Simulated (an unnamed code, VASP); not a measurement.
**MgO: VASP beside the unnamed code**

```
Mg O
1.0
     2.89395    0.00000    0.00000
    -1.44698    2.50623    0.00000
     0.00000    0.00000    2.59929
Mg O
1 1
Direct
  0.00000 0.00000 0.00000
  0.33333 0.66667 0.50000
```

Change from the starting cell: strain -0.015 along x and y, -0.030 along z, atoms carried along.

Alike in both runs: task single point; functional LDA; k mesh 9 × 9 × 8; occupations gaussian, width 0.05 eV; no spin polarisation.

|  | VASP | unnamed code |
| --- | --- | --- |
| version | VASP 6.6.1 | unnamed code |
| potentials or method | VASP PAW LDA potentials, release 64 (Mg_sv, O), cutoff 600 eV | scalar-relativistic, plane waves, PAW |
| valence electrons in the cell | 16 | 16 |

VASP gave:

```
gap on the k mesh at the Fermi level (eV) : 3.34
least direct gap on the mesh (eV)         : 3.72
```

Q: Estimate the unnamed code's values.

A: gap on the k mesh at the Fermi level (eV): 3.31; least direct gap on the mesh (eV): 3.70.

LDA's correlation is that of Perdew and Zunger in VASP and of Perdew and Wang (1992) in the unnamed code.

Noted on VASP's run: the cutoff is short for stress, so the pressure is rough.

Follow-up:

There is a fault in the input of the VASP run above. ENCUT = 600 eV leaves little margin over the default cutoff (ENMAX) of the Mg_sv potential. An incomplete basis shows most in the stress, where it acts as a false pressure (Pulay stress), and so also in a relaxed cell. The usual choice for stresses is about 1.3 times the largest ENMAX.

The run was repeated with this line in the INCAR, and nothing else changed:

```
ENCUT = 650
```

|  | first run | second run |
| --- | --- | --- |
| pressure (GPa) | -0.37 | -0.74 |
| gap on the k mesh (eV) | 3.34 | 3.34 |

With the change the pressure falls by 0.37 GPa. As far as this setting goes, the second run's values are the better ones. The other settings and the input cell are as before, and weren't tested.

Both runs used VASP 6.6.1, the later one in a build with local bug fixes that don't change this comparison.

Launch command of the VASP run:

```sh
cat potpaw_LDA.64/Mg_sv/POTCAR potpaw_LDA.64/O/POTCAR > POTCAR
mpirun -np 1 vasp_std > vasp.out
```
